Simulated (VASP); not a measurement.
# MgC2 (P4_2/mnm) in VASP: a series of runs, part 3 of 3

VASP 6.6.1. Earlier steps stand in the parts before.

## Step 4: Single point, PBE

This run uses another cell than the first one, of 13.49 Å³/atom, 1.020 times its volume.

The input, INCAR:

```
PREC = Accurate
ENCUT = 520
EDIFF = 1E-6
ISMEAR = -1
SIGMA = 0.05
LREAL = False
LASPH = True
NELM = 100
ALGO = Normal
ISIF = 2
LWAVE = False
LCHARG = False
GGA = PE
NBANDS = 19
```

The input, KPOINTS:

```
regular mesh
0
Gamma
  5 5 5
```

The input, POSCAR:

```
MgC2
1.0
    3.9507770000      0.0000000000      0.0000000000
    0.0000000000      3.9507770000      0.0000000000
    0.0000000000      0.0000000000      5.1865725600
Mg C
2 4
Direct
    0.0000000000      0.0000000000      0.5000000000
    0.5000000000      0.5000000000      0.0000000000
    0.3876550000      0.6123450000      0.5000000000
    0.1123450000      0.1123450000      0.0000000000
    0.6123450000      0.3876550000      0.5000000000
    0.8876550000      0.8876550000      0.0000000000
```

Potentials or basis: VASP PAW PBE potentials, release 64 (Mg, C).

Started as:

```console
> cat potpaw_PBE.64/Mg/POTCAR potpaw_PBE.64/C/POTCAR > POTCAR
> mpirun -np 1 vasp_std > vasp.out
```

OUTCAR:

```text
PREC = Accurate
   ENCUT = 520
   EDIFF = 1E-6
   ISMEAR = -1
   LREAL = False
   LASPH = True
   NELM = 100
   ISIF = 2
   GGA = PE

 ion  position               nearest neighbor table
   1  0.000  0.000  0.500-   3 2.17   5 2.17   4 2.67   6 2.67   4 2.67   6 2.67   5 2.86   3 2.86
                             5 2.86   3 2.86
   2  0.500  0.500  0.000-   4 2.17   6 2.17   5 2.67   3 2.67   3 2.67   5 2.67   4 2.86   4 2.86
                             6 2.86   6 2.86
   3  0.388  0.612  0.500-   5 1.26   1 2.17   2 2.67   2 2.67   1 2.86   1 2.86
   4  0.112  0.112  0.000-   6 1.26   2 2.17   1 2.67   1 2.67   2 2.86   2 2.86
   5  0.612  0.388  0.500-   3 1.26   1 2.17   2 2.67   2 2.67   1 2.86   1 2.86
   6  0.888  0.888  0.000-   4 1.26   2 2.17   1 2.67   1 2.67   2 2.86   2 2.86

  LATTYP: Found a simple tetragonal cell.
 ALAT       =     3.9507770000
 C/A-ratio  =     1.3127981053

  Lattice vectors:

 A1 = (   3.9507770000,   0.0000000000,   0.0000000000)
 A2 = (   0.0000000000,   3.9507770000,   0.0000000000)
 A3 = (   0.0000000000,   0.0000000000,   5.1865725600)

Analysis of symmetry for initial positions (statically):
=====================================================================
 Subroutine PRICEL returns:
 Original cell was already a primitive cell.

 Routine SETGRP: Setting up the symmetry group for a
 simple tetragonal supercell.

 Subroutine GETGRP returns: Found 16 space group operations
 (whereof  8 operations were pure point group operations)
 out of a pool of 16 trial point group operations.

The static configuration has the point symmetry D_2h.
 The point group associated with its full space group is D_4h.

Analysis of symmetry for dynamics (positions and initial velocities):
=====================================================================
 Subroutine PRICEL returns:
 Original cell was already a primitive cell.

 Routine SETGRP: Setting up the symmetry group for a
 simple tetragonal supercell.

 Subroutine GETGRP returns: Found 16 space group operations
 (whereof  8 operations were pure point group operations)
 out of a pool of 16 trial point group operations.

The dynamic configuration has the point symmetry D_2h.
 The point group associated with its full space group is D_4h.

 Subroutine INISYM returns: Found 16 space group operations
 (whereof  8 operations are pure point group operations),
 and found     1 'primitive' translations

----------------------------------------------------------------------------------------

                                     Primitive cell

  volume of cell :      80.9553

  direct lattice vectors                    reciprocal lattice vectors
     3.950777000  0.000000000  0.000000000     0.253114767  0.000000000  0.000000000
     0.000000000  3.950777000  0.000000000     0.000000000  0.253114767  0.000000000
     0.000000000  0.000000000  5.186572560     0.000000000  0.000000000  0.192805555

  length of vectors
     3.950777000  3.950777000  5.186572560     0.253114767  0.253114767  0.192805555

  position of ions in fractional coordinates (direct lattice)
     0.000000000  0.000000000  0.500000000
     0.500000000  0.500000000  0.000000000
     0.387655000  0.612345000  0.500000000
     0.112345000  0.112345000  0.000000000
     0.612345000  0.387655000  0.500000000
     0.887655000  0.887655000  0.000000000

[... 39 lines left out ...]
  0.400000  0.000000  0.000000      4.000000
  0.200000  0.200000  0.000000      4.000000
  0.400000  0.200000  0.000000      8.000000
  0.400000  0.400000  0.000000      4.000000
[... 10 lines left out ...]
  0.400000  0.200000  0.400000     16.000000
  0.400000  0.400000  0.400000      8.000000
   k-points           NKPTS =     18   k-points in BZ     NKDIM =     18   number of bands    NBANDS=     19
   number of dos      NEDOS =    301   number of ions     NIONS =      6
   total plane-waves  NPLWV =  36000
   dimension x,y,z NGX =    30 NGY =   30 NGZ =   40
   dimension x,y,z NGXF=    60 NGYF=   60 NGZF=   80
   ions per type =               2   4
   NGX,Y,Z   is equivalent  to a cutoff of  12.62, 12.62, 12.82 a.u.
   NGXF,Y,Z  is equivalent  to a cutoff of  25.25, 25.25, 25.64 a.u.
 SYSTEM =  unknown system
   PREC   = accura    normal or accurate (medium, high low for compatibility)
   ISTART =      0    job   : 0-new  1-cont  2-samecut
   ICHARG =      2    charge: 1-file 2-atom 10-const
   ISPIN  =      1    spin polarized calculation?
   LNONCOLLINEAR =      F non collinear calculations
   LSORBIT =      F    spin-orbit coupling
   LASPH  =      T    aspherical Exc in radial PAW
   ENCUT  =  520.0 eV  38.22 Ry    6.18 a.u.   7.35  7.35  9.64*2*pi/ulx,y,z
   NELM   =    100;   NELMIN=  2; NELMDL= -5     # of ELM steps
   EDIFF  = 0.1E-05   stopping-criterion for ELM
   LREAL  =      F    real-space projection
   EDIFFG = 0.1E-04   stopping-criterion for IOM
   NSW    =      0    number of steps for IOM
   IBRION =     -1    ionic relax: 0-MD 1-quasi-New 2-CG
   NFREE  =      0    steps in history (QN), initial steepest desc. (CG)
   ISIF   =      2    stress and relaxation
   ISYM   =      2    0-nonsym 1-usesym 2-fastsym
   POTIM  = 0.5000    time-step for ionic-motion
   TEBEG  =    0.0;   TEEND  =   0.0 temperature during run
   PSTRESS=    0.0 pullay stress
   NELECT =      20.0000    total number of electrons
   NUPDOWN=      -1.0000    fix difference up-down
   EMIN   =  10.00;   EMAX   =-10.00  energy-range for DOS
   EFERMI =   0.00;   METHOD = LEGACY
   ISMEAR =    -1;   SIGMA  =   0.05  broadening in eV -4-tet -1-fermi 0-gaus
   EFERMI_NEDOS =   21; number of points for ismear=-14 and -15
   IALGO  =     38    algorithm
   IMIX   =      4    mixing-type and parameters
     AMIX     =   0.40;   BMIX     =  1.00
     AMIX_MAG =   1.60;   BMIX_MAG =  1.00
  volume/ion in A,a.u.               =      13.49        91.05
  Fermi-wavevector in a.u.,A,eV,Ry     =   1.027235  1.941192 14.357018  1.055211
  Thomas-Fermi vector in A             =   2.161169
   LORBIT       =      0    0 simple, 1 ext, 2 COOP (PROOUT), +10 PAW based schemes
   GGA     = PE    functional components
   LHFCALC =     F    Hartree Fock is set to
   AEXX    =    0.0000 exact exchange contribution
   IVDW    =     0    specifies the selected vdW correction
   LEPSILON=     F    determine dielectric tensor
   LRPA    =     F    only Hartree local field effects (RPA)
 non-spin polarized calculation
  energy-cutoff  :      520.00
  volume of cell :       80.96
 maximum number of plane-waves:      2224
 NGX is ok and might be reduce to    30
   NGX = 15   NGY = 15   NGZ = 19

 number of electron      20.0000000 magnetization

 Free energy of the ion-electron system (eV)
  ---------------------------------------------------
  ext. energy  EPLUGINS =         0.00000000
  ---------------------------------------------------
  free energy    TOTEN  =       -37.34290666 eV

  energy without entropy =      -37.34290666  energy(sigma->0) =      -37.34290666

 E-fermi :   1.8634     XC(G=0):  -9.3369

 val. band max:        0.7605150340   @ k =   0.4000   0.4000   0.4000
 cond. band min:       3.6045080364   @ k =   0.0000   0.0000   0.0000
 fundamental gap:      2.8439930023
 Fermi energy:         1.8633586092

 k-point     1 :       0.0000    0.0000    0.0000
  band No.  band energies     occupation
      1     -11.8753      2.00000
      2     -11.1173      2.00000
      3      -2.4317      2.00000
      4      -2.0947      2.00000
      5      -2.0867      2.00000
      6      -2.0867      2.00000
[... 373 lines left out ...]
      6      -1.5183      2.00000
[... 11 lines left out ...]
     18      11.0380      0.00000
     19      11.3999      0.00000

------------------------ aborting loop because EDIFF is reached ----------------------------------------

  FORCE on cell =-STRESS in cart. coord.  units (eV):
  Direction    XX          YY          ZZ          XY          YZ          ZX
  --------------------------------------------------------------------------------------
  -------------------------------------------------------------------------------------
  Total       -0.8055299     -0.8055299     -1.7366042     -0.0000000      0.0000000      0.0000000
  in kB      -15.9421460    -15.9421460    -34.3689236     -0.0000000      0.0000000      0.0000000
  external PRESSURE =     -22.0844052 kB  Pullay stress =       0.0000000 kB

 VOLUME and BASIS-vectors are now :
 -----------------------------------------------------------------------------
  energy-cutoff  :      520.00
  volume of cell :       80.96
      direct lattice vectors                 reciprocal lattice vectors
     3.950777000  0.000000000  0.000000000     0.253114767  0.000000000  0.000000000
     0.000000000  3.950777000  0.000000000     0.000000000  0.253114767  0.000000000
     0.000000000  0.000000000  5.186572560     0.000000000  0.000000000  0.192805555

 POSITION                                       TOTAL-FORCE (eV/Angst)
 -----------------------------------------------------------------------------------
      0.00000      0.00000      2.59329         0.000000      0.000000     -0.000000
      1.97539      1.97539      0.00000         0.000000      0.000000     -0.000000
      1.53154      2.41924      2.59329        -0.065860      0.065860     -0.000000
      0.44385      0.44385      0.00000         0.065860      0.065860     -0.000000
      2.41924      1.53154      2.59329         0.065860     -0.065860     -0.000000
      3.50693      3.50693      0.00000        -0.065860     -0.065860      0.000000
 -----------------------------------------------------------------------------------
    total drift:                               -0.000000     -0.000000      0.000000

  FREE ENERGIE OF THE ION-ELECTRON SYSTEM (eV)
  ---------------------------------------------------
  free  energy   TOTEN  =       -37.3429066611 eV

  energy  without entropy=      -37.3429066610  energy(sigma->0) =      -37.34290666
```

It took 33 s on 1 thread of AMD EPYC 7R43 (Zen 3), shared host; peak memory 0.15 GiB.

Results:

| Property | Result |
| --- | --- |
| Free energy | -37.3429 eV |
| Pressure | -2.2 GPa |
| Largest force | 0.093 eV/Å |
| Band gap on the k mesh | 2.84 eV, indirect (least direct gap 3.10 eV) |

Forces on the atoms (eV/Å):
```
Mg   0.000  0.000  0.000
Mg   0.000  0.000  0.000
C   -0.066  0.066  0.000
C    0.066  0.066  0.000
C    0.066 -0.066  0.000
C   -0.066 -0.066  0.000
```

Stress tensor (GPa, compression positive):
```
-1.59  0.00  0.00
 0.00 -1.59  0.00
 0.00  0.00 -3.44
```

Levels at points of the mesh, in eV from the valence-band top:
```
           k point  band 7  band 8  band 9  band 10  band 11  band 12  band 13  band 14
(0.00, 0.00, 0.00)   -1.36   -0.27   -0.27    -0.26     2.84     5.16     5.80     5.80
```

## Step 5: Single point, revPBE+D4

This run uses another cell than the first one, of 12.20 Å³/atom, 0.922 times its volume.

The input, INCAR:

```
  PREC = Accurate
  ENCUT = 520
  EDIFF = 1E-6
  ISMEAR = 0
  SIGMA = 0.01
  LREAL = F
  LASPH = T
  NELM = 60
  ALGO = Normal
  ISIF = 2
  LWAVE = F
  LCHARG = T
  GGA = RE
  IVDW = 13
  LELF = T
  LVHAR = T
  NBANDS = 19
```

The input, KPOINTS:

```
regular mesh
0
Gamma
  7 7 6
```

The input, POSCAR:

```
MgC2
1.0
    3.8701262678      0.0000000000      0.0000000000
    0.0000000000      3.8701262678      0.0000000000
    0.0000000000      0.0000000000      4.8852831073
Mg C
2 4
Direct
    0.0000000000      0.0000000000      0.5000000000
    0.5000000000      0.5000000000      0.0000000000
    0.3876550000      0.6123450000      0.5000000000
    0.6123450000      0.3876550000      0.5000000000
    0.8876550000      0.8876550000      0.0000000000
    0.1123450000      0.1123450000      0.0000000000
```

Started as:

```console
> cat potpaw_PBE.64/Mg/POTCAR potpaw_PBE.64/C/POTCAR > POTCAR
> mpirun -np 1 vasp_std > vasp.out
```

Wall time 31 s (1 thread of Intel Xeon Platinum 8488C (Sapphire Rapids), shared host); peak memory 0.2 GiB.

It converged, with:

| Item | Value |
| --- | --- |
| Free energy | -37.7469 eV |
| Pressure | 15.1 GPa |
| Largest force | 2.286 eV/Å |
| Band gap on the k mesh | 2.54 eV, indirect (least direct gap 2.97 eV) |
| Dispersion energy per atom | -0.357 eV |

Forces in eV/Å, atoms in the order of the input:
```
Mg   0.000  0.000  0.000
Mg   0.000  0.000  0.000
C   -1.617  1.617  0.000
C    1.617 -1.617  0.000
C   -1.617 -1.617  0.000
C    1.617  1.617  0.000
```

Stress tensor (GPa, compression positive):
```
16.05  0.00  0.00
 0.00 16.05  0.00
 0.00  0.00 13.29
```

Levels at points of the mesh, in eV from the valence-band top:
```csv
k point,band 6,band 7,band 8,band 9,band 10,band 11,band 12,band 13,band 14,band 15
"(0.00, 0.00, 0.00)",-3.03,-1.37,-0.50,-0.43,-0.43,2.54,5.37,5.75,5.75,7.46
"(0.00, 0.00, 0.50)",-2.83,-0.84,-0.84,-0.37,-0.37,3.66,3.66,5.96,5.96,9.66
```

Caveat: the PAW data sets were made with another functional, which shifts forces and pressure a little. A k mesh can miss the band edges.

## Step 6: The runs side by side

| level | potentials or basis | cell | k mesh | cutoff (eV) | smearing | second run | gap on the mesh (eV) | pressure (GPa) | largest force (eV/Å) |
| --- | --- | --- | --- | --- | --- | --- | --- | --- | --- |
| PBE | VASP PAW PBE potentials, release 64 (Mg_sv, C) | a = 3.951, b = 3.951, c = 5.087 Å, 6 atoms | 5 × 5 × 5 | 600 | fermi-dirac 0.05 eV | valence_matched | 2.75 | -1.4 | 0.02 |
| PBE | VASP PAW PBE potentials, release 64 (Mg, C) | a = 3.951, b = 3.951, c = 5.037 Å, 6 atoms | 5 × 5 × 5 | 520 | fermi-dirac 0.05 eV | - | 2.70 | -0.9 | 0.04 |
| PBE | VASP PAW PBE potentials, release 64 (Mg, C) | a = 3.951, b = 3.951, c = 5.187 Å, 6 atoms | 5 × 5 × 5 | 520 | fermi-dirac 0.05 eV | - | 2.84 | -2.2 | 0.09 |
| revPBE+D4 | VASP PAW PBE potentials, release 64 (Mg, C) | a = 3.870, b = 3.870, c = 4.885 Å, 6 atoms | 7 × 7 × 6 | 520 | gaussian 0.01 eV | - | 2.54 | 15.1 | 2.29 |

Alike in all rows: task single point; no spin polarisation.

Caveats: the cutoff is under 1.25 times the usual one of these potentials, so pressure, stress and relaxed cells hold a basis-set (Pulay) error (some runs); the PAW data sets were made with another functional, which shifts forces and pressure a little (some runs).

Absolute energies hang on the potentials; compare differences alone.

Follow-up:

A setting needs another look in one of the VASP runs behind these results (MgC2, PBE, 5×5×5 mesh, Mg_sv; its input isn't in this part, but step 6 uses its results). ENCUT = 600 eV leaves little margin over the default cutoff (ENMAX) of the Mg_sv potential. An incomplete basis shows most in the stress, where it acts as a false pressure (Pulay stress), and so also in a relaxed cell. The usual choice for stresses is about 1.3 times the largest ENMAX.

So the calculation was run again with this line in the INCAR, and nothing else changed:

```
ENCUT = 650
```

|  | first run | second run |
| --- | --- | --- |
| pressure (GPa) | -1.37 | -1.55 |
| gap on the k mesh (eV) | 2.75 | 2.75 |
| largest force on an atom, counting any that are held fixed (eV/Å) | 0.020 | 0.020 |

Here the changes are small in absolute terms, which could only be known by checking.

Both runs used VASP 6.6.1, the later one in a build with local bug fixes that don't change this comparison. The second took 26 s on one core of an Intel Xeon 6975P-C, on a shared host.
